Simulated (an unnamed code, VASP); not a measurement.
# Li in two plane-wave programs, part 2 of 2

One calculation is typed for both programs; each brings its own data sets. How far apart do they land? The cell is taken from a series of runs on this material, whose earlier steps may have relaxed, scaled, displaced or heated it; both programs get it as it stands.

VASP 6.6.1 and the unnamed code.

So far: The starting structure; VASP: zone-centre phonons, PBE.

**3. The unnamed code: zone-centre phonons, PBE**

Level of this step: the unnamed code beside VASP: Kohn-Sham DFT, plane waves, PBE (unnamed code).

The unnamed code runs on its default PAW (the set named soft_2) files.

The same cell, functional, mesh and smearing now go to the unnamed code, which takes its cutoff from its data sets.

Input file input.yaml:

```yaml
crystal:
  lattice:
    - [2.9749506271, 0.0, 0.0]
    - [0.0, 2.9749506271, 0.0]
    - [0.0, 0.0, 32.4359833239]
  atoms:
    - { symbol: Li, position: [0.0, 0.0, 0.1864510301] }
    - { symbol: Li, position: [0.5, 0.5, 0.2541930028] }
    - { symbol: Li, position: [0.0, 0.0, 0.3219349755] }
  periodic: [true, true, false]
kpoints:
  mp_grid: { grid: [12, 12, 1] }
hamiltonian:
  xc: pbe
scf:
  occupations: { method: methfessel_paxton, width: 0.15 }
output:
  eigenvalues: true
phonons:
  method: dfpt
  qmesh: [4, 4, 1]
  temperatures: { t_max: 1000, t_step: 50 }
  qpath:
    path: [[0.0, 0.0, 0.0], [0.0, 0.5, 0.0], [0.5, 0.5, 0.0], [0.0, 0.0, 0.0]]
    npoints: 10
```

Command:

```console
> dft run input.yaml --threads 8 --pin off --max-ram 14336MiB --backend cpu --events-out ev --progress --plain --runs-dir out
```

Numbers of over 12 decimals in the logs are rounded to 6 here.

Log:

```text
Warning: crystal.symmetry: narrowed to the stabiliser of the run's FFT grids — unitary ops 16 → 8. A phonons.method: dfpt run fills in the rows of the dynamical matrix that it does not solve by its symmetry operations, which is exact only for operations that map its FFT grids onto themselves: filled in by any other, the frequencies could depend on the order in which like atoms are typed, or, by more than the grids' own error, on where the crystal sits among the grids' points. Excluded: 8 operations. The run can therefore solve more perturbations, solve them on more k-points, or both, and cost more. [rest of the remark cut]
Engine: dft, x86_64-unknown-linux-gnu
Pseudopotentials: kind: paw
Pseudopotential: Li, paw, valence charge 3, recommended cutoff 420 eV (normal), Li.paw
Functional definition: PBE
  parameter kappa = 0.804
  parameter beta = 0.066725
  exchange = pbe_x(kappa = kappa, mu = beta*pi^2/3)
  correlation = pbe_c(beta = beta)
Crystal: 3 atoms, lattice volume = 287.069 Å³
Basis set: ecut = 420 eV, 5441 PW (Γ), exchange–correlation on 40×40×450 points (8 copies of the dense FFT grid, shifted against one another)
Bands: 9, of which v1, the nominal top of the filled ones, is band 5 counted from 1 (4 counted from 0)
Symmetry: 16 space group operations
k-points: 28 of 144 (irreducible under 8 space group operations)
Non-local potential: Li, projectors of the file, l = 0: 3, l = 1: 2, l = 2: 1
PAW form: soft (Blöchl's): semilocal exchange-correlation on the pseudo side does not see the compensation charge
PAW one-centre angular grid: Li, 110 points (default); XC on 64 Gauss nodes
Initial density: superposition of atomic densities (neutral atoms: chi_scale 0, normalization atom), corrected by the library's trained network
Initial wavefunctions: pseudopotential atomic-orbital guess
Functional: x = pbe(κ = 0.804, μ = 0.219515), c = pbe(β = 0.066725)
SCF iter   1: F=—  HF=-613.515834 eV  |F-HF|=—  |Δ(HF+E_count)|=         —  Δρ=6.39e-4  dr2=2.06e-2  ethr=1.77e-3  ⟨swp⟩=7.7  Hψ=2259  notcnv=0
preconditioner: auto → LDOS  [metal: Δε(μ)=0.110 eV  Ē_g=3.979 eV  σ=0.150 eV  W_gap=0.47  n_scr=14 (ndim 8)  ℏωp=3.8 eV  f_vac=0.699  D(μ)=1.84/eV (n_scr^D=10)  β→1.0]
SCF iter   2: F=—  HF=-613.513199 eV  |F-HF|=—  |Δ(HF+E_count)|=   2.63e-3  S|Δr|=    0.00e0  Δρ=3.03e-4  dr2=9.19e-4  ethr=2.28e-4  ⟨swp⟩=1.4  Hψ=495  notcnv=0
SCF iter   3: F=—  HF=-613.513786 eV  |F-HF|=—  |Δ(HF+E_count)|=   5.86e-4  S|Δr|=    0.00e0  Δρ=1.07e-4  dr2=3.36e-4  ethr=1.02e-5  ⟨swp⟩=1.6  Hψ=299  notcnv=0
SCF iter   4: F=—  HF=-613.513838 eV  |F-HF|=—  |Δ(HF+E_count)|=   5.25e-5  S|Δr|=    0.00e0  Δρ=3.25e-5  dr2=1.06e-5  ethr=3.73e-6  ⟨swp⟩=1.5  Hψ=268  notcnv=0
SCF iter   5: F=—  HF=-613.513846 eV  |F-HF|=—  |Δ(HF+E_count)|=   7.91e-6  S|Δr|=    0.00e0  Δρ=7.80e-6  dr2=6.00e-7  ethr=1.18e-7  ⟨swp⟩=1.8  Hψ=287  notcnv=0
SCF iter   6: F=—  HF=-613.513839 eV  |F-HF|=—  |Δ(HF+E_count)|=   6.96e-6  S|Δr|=    0.00e0  Δρ=1.01e-6  dr2=3.79e-9  ethr=6.67e-9  ⟨swp⟩=1.6  Hψ=273  notcnv=0
SCF iter   7: F=—  HF=-613.513839 eV  |F-HF|=—  |Δ(HF+E_count)|=   1.44e-8  S|Δr|=    0.00e0  Δρ=2.21e-7  dr2=1.46e-10  ethr=4.21e-11  ⟨swp⟩=2.4  Hψ=348  notcnv=0
SCF iter   8: F=-613.513839 eV  HF=-613.513839 eV  |F-HF|=6.04e-11  |Δ(HF+E_count)|=   1.00e-9  S|Δr|=    0.00e0  Δρ=3.01e-8  dr2=2.04e-12  ethr=1.00e-12  ⟨swp⟩=9.6  Hψ=1395  notcnv=0
SCF 1 converged in 8 iterations: F = -613.513839 eV  dr2 = 2.04e-12
  greatest PAW one-centre occupation: 1.000 electrons in one spin orbital (limit 2), on the Li atom at site 2 (counted from 0), in its partial waves of l = 0
phonons: the bands overlap, so this run is a metal and interpolates without the dipole-dipole term. If the crystal is really an insulator or semiconductor, its LO-TO splitting is missing
NSCF: frozen V_eff on 28 k-points
NSCF: frozen V_eff on 49 k-points
DFPT response loops at q = (0, 0, 0) (fractional): preconditioner auto → none (partly filled bands, converged f_vac=0.693); β = 0.50; Broyden in place of MSR1
NSCF: frozen V_eff on 168 k-points
DFPT response loops at q = (0, 0.25, 0) (fractional): mixed as the last ones told, above
NSCF: frozen V_eff on 98 k-points
DFPT response loops at q = (0, -0.5, 0) (fractional): mixed as the last ones told, above
NSCF: frozen V_eff on 288 k-points
DFPT response loops at q = (0.25, 0.25, 0) (fractional): mixed as the last ones told, above
NSCF: frozen V_eff on 168 k-points
DFPT response loops at q = (0.25, -0.5, 0) (fractional): mixed as the last ones told, above
NSCF: frozen V_eff on 98 k-points
DFPT response loops at q = (-0.5, -0.5, 0) (fractional): mixed as the last ones told, above
SCF converged after 8 iterations
Stability not checked: this state was not tested for a lower state beside it, because cold or Methfessel-Paxton smearing, or corrected tetrahedra, fill the levels in a way that the test cannot read (fill_not_monotonic; see scf.lower_state_search)
Free energy (F): -613.513839 eV
Harris-Foulkes:  -613.513839 eV  (|F-HF|=6.04e-11)
Internal energy: -613.512445 eV  (E = F + TS)
E sigma→0 (E₀):  -613.513491 eV
Entropy (-TS):   -0.001395 eV (-0.465 meV/atom)
Fermi energy:    -3.264906 eV
--- Per-component energies (eV) ---
  E_band       = -313.873061
  E_kinetic    = 63.101431
  E_local      = -5348.876203  (includes V_loc(G=0)·N_el)
  E_nonlocal   = -99.755373
  E_hartree    = 2573.813941
  E_xc         = -29.618496
  E_vxc        = -38.105757  (∫ρ·V_xc dr)
  E_paw        = -63.010176  (= ΣΔE_a)
  E_vpaw       = -37.865078  (= ΣTr[D̂ρ^β])
  E_aug_tail   = 0.000028  (compensation charges beyond the density's cutoff)
  E_ewald      = 2290.832404
  E_smearing   = -0.001395  (= −TS)
  E_closure    = -0.000000  (closes the sum)
  Σ components = -613.513839   (vs F -613.513839, Δ=0.00e0)
--- Band table (eV; the first three rows and the last of 28) ---
  k-point 0: bands = ["-50.2369", "-50.2367", "-49.6557", "-6.5372", "-5.3779", "-3.7229", "-2.5924", "-0.3459", "-0.1226"]
  k-point 1: bands = ["-50.2363", "-50.2362", "-49.6551", "-6.4502", "-5.2894", "-3.6244", "-2.4767", "-0.2397", "-0.0058"]
  k-point 2: bands = ["-50.2348", "-50.2347", "-49.6536", "-6.1896", "-5.0268", "-3.3360", "-2.1302", "0.0630", "0.3445"]
  k-point 27: bands = ["-50.2207", "-50.2207", "-49.6393", "-1.0751", "-1.0751", "0.3369", "0.3369", "1.5264", "1.8675"]
--- Phonons (Γ-DFPT): 6 representative perturbations + reference (Σ response iterations 23) ---
  ASR residual: 3.772e-5 → 0.000e0 eV/Å²; symmetrization residual: 3.615e-7 eV/Å²
  The last average, over the group as it would stand without the narrowing to the FFT grids, took up to 1.556e-6 eV/Å² of the zone centre's force constants
  ASR residual per site (eV/Å²): 3.72e-5 2.45e-5 3.77e-5
  Γ frequencies (cm⁻¹): 0.00 0.00 0.00 100.43 100.43 168.53 198.82 198.82 302.72
--- Phonons (arbitrary-q DFPT): 6 irreducible q on the 4×4×1 mesh ---
  q = [0.0000, 0.0000, 0.0000] (star 1, of the zone-centre solve; hermiticity 4.64e-7, symmetrization 2.64e-13, taken by the last average 9.98e-7): -0.00 0.00 0.00 100.43 100.43 168.53 198.82 198.82 302.72
  q = [0.0000, 0.2500, 0.0000] (star 4, 9 solved perturbations on 84 of 144 k-point pairs; hermiticity 2.87e-7, symmetrization 2.20e-9, taken by the last average 1.48e-6): -28.77 76.64 92.70 131.90 132.87 205.72 226.11 274.74 303.20
  q = [0.0000, -0.5000, 0.0000] (star 2, 9 solved perturbations on 49 of 144 k-point pairs; hermiticity 3.75e-7, symmetrization 1.06e-7, taken by the last average 3.77e-7): 24.28 26.12 118.87 128.30 205.46 226.41 286.85 314.65 314.66
  q = [0.2500, 0.2500, 0.0000] (star 4, 6 solved perturbations in 666 linear systems a pass and spin channel, the states on 144 of 144 k-point pairs; hermiticity 7.71e-7, symmetrization 2.51e-9, taken by the last average 4.84e-7): 114.97 128.42 195.81 202.12 204.58 250.54 257.18 285.27 297.50
  q = [0.2500, -0.5000, 0.0000] (star 4, 9 solved perturbations on 84 of 144 k-point pairs; hermiticity 5.22e-7, symmetrization 1.51e-7, taken by the last average 2.78e-7): 125.26 178.70 229.92 229.95 232.41 236.62 304.17 311.21 322.88
  q = [-0.5000, -0.5000, 0.0000] (star 1, 6 solved perturbations in 231 linear systems a pass and spin channel, the states on 49 of 144 k-point pairs; hermiticity 4.40e-7, symmetrization 4.34e-8, taken by the last average 1.03e-7): 140.88 160.45 247.64 290.28 290.28 326.97 326.97 348.93 348.93
  sum rule: each row above includes the acoustic sum rule's correction from the zone centre's row sums; it moved no ω² by more than (1.22 cm⁻¹)²
  mesh force constants: q→R imaginary residual 2.61e-18; ASR residual 3.772e-5 → 0.000e0 eV/Å²; symmetrization residual 4.441e-16 eV/Å²
  interpolated dispersion: 31 rows × 9 modes
  density of states and harmonic sums: on the 24×24×1 q-mesh, interpolated from the force constants of a 4×4×1 supercell (no non-analytic term)
  largest difference from the sums on the solved wave vectors: F 6.18e-2 eV, S 8.82e-5 and C_V 2.65e-5 eV/K
  zero-point energy: 0.113679 eV/cell   skipped modes (ω ≤ 0): 18, of them read as no rigid motion or as one in doubt: 15 (1.250e-1 modes/cell left out, lowest -36.26 cm⁻¹)   left out of the sums: 1.45e-2 of the cell's modes: C_V's classical limit lies that fraction below 3 k_B per atom; for a crystal, a wire or a layer, F and S can be off by more, and a phonons.interpolated_qmesh denser along its periods is the remedy for the sampling
```

The job ended after 51 s (8 threads of Intel Xeon Platinum 8488C (Sapphire Rapids), shared host; peak memory 1.3 GiB).

The column dr2 measures how far the density is from self-consistency, as an energy; F and HF (Harris–Foulkes) agree once it is small.

**4. Comparison**

Known differences besides the potentials themselves: the unnamed code cuts the interaction across the vacuum, VASP repeats the sheet with a dipole correction (LDIPOL); VASP's run holds the zone centre alone; the cutoff is 420 eV in the unnamed code and 750 eV in VASP. Total energies have different zeros and are not compared.

Compared:

```
                  quantity  unnamed  VASP  difference
optical mode 1 to 2 (cm⁻¹)   100.4  103.9     -3.37 %
     optical mode 3 (cm⁻¹)   168.5  169.4     -0.50 %
optical mode 4 to 5 (cm⁻¹)   198.8  200.8     -0.98 %
     optical mode 6 (cm⁻¹)   302.7  307.7     -1.62 %
```

Modes are paired by rising frequency, not by their patterns, so a pair may set unlike modes beside each other; they are those without the splitting of longitudinal modes. Where the cell holds vacuum, a pressure given here is an average over it and none of the material.

**5. Outcome**

| Item | Value |
| --- | --- |
| r.m.s. difference of the optical zone-centre modes, each program's sorted by frequency (zone-centre phonons, PBE) | 3.1 cm⁻¹ |
| difference in optical mode 1 to 2 (zone-centre phonons, PBE) | -3.4 % |

In words: The r.m.s. difference of the optical zone-centre modes, each program's sorted by frequency is 3.1 cm⁻¹ (zone-centre phonons, PBE). Among the rows given in per cent, the largest difference of the zone-centre phonons, PBE pair is in optical mode 1 to 2, -3.4 %. What causes the difference of the zone-centre phonons, PBE pair stays open here. How closely two codes agree says nothing of how well the functional describes the real material.

[Lines on the potential files, build, host, timing and source positions are cut from VASP's logs without a mark.]

[Logs are printed without paths, hosts, clocks, repeated set-up lines and the standing remarks that a program may print on its own settings, such as how far it seeks lower states.]

[Hosts, paths, dates, database ids (printed as entryN), source tags and the programs' standing remarks are cut or masked in the printed files.]

[VASP runs that did not converge can be left out without a line of their own.]
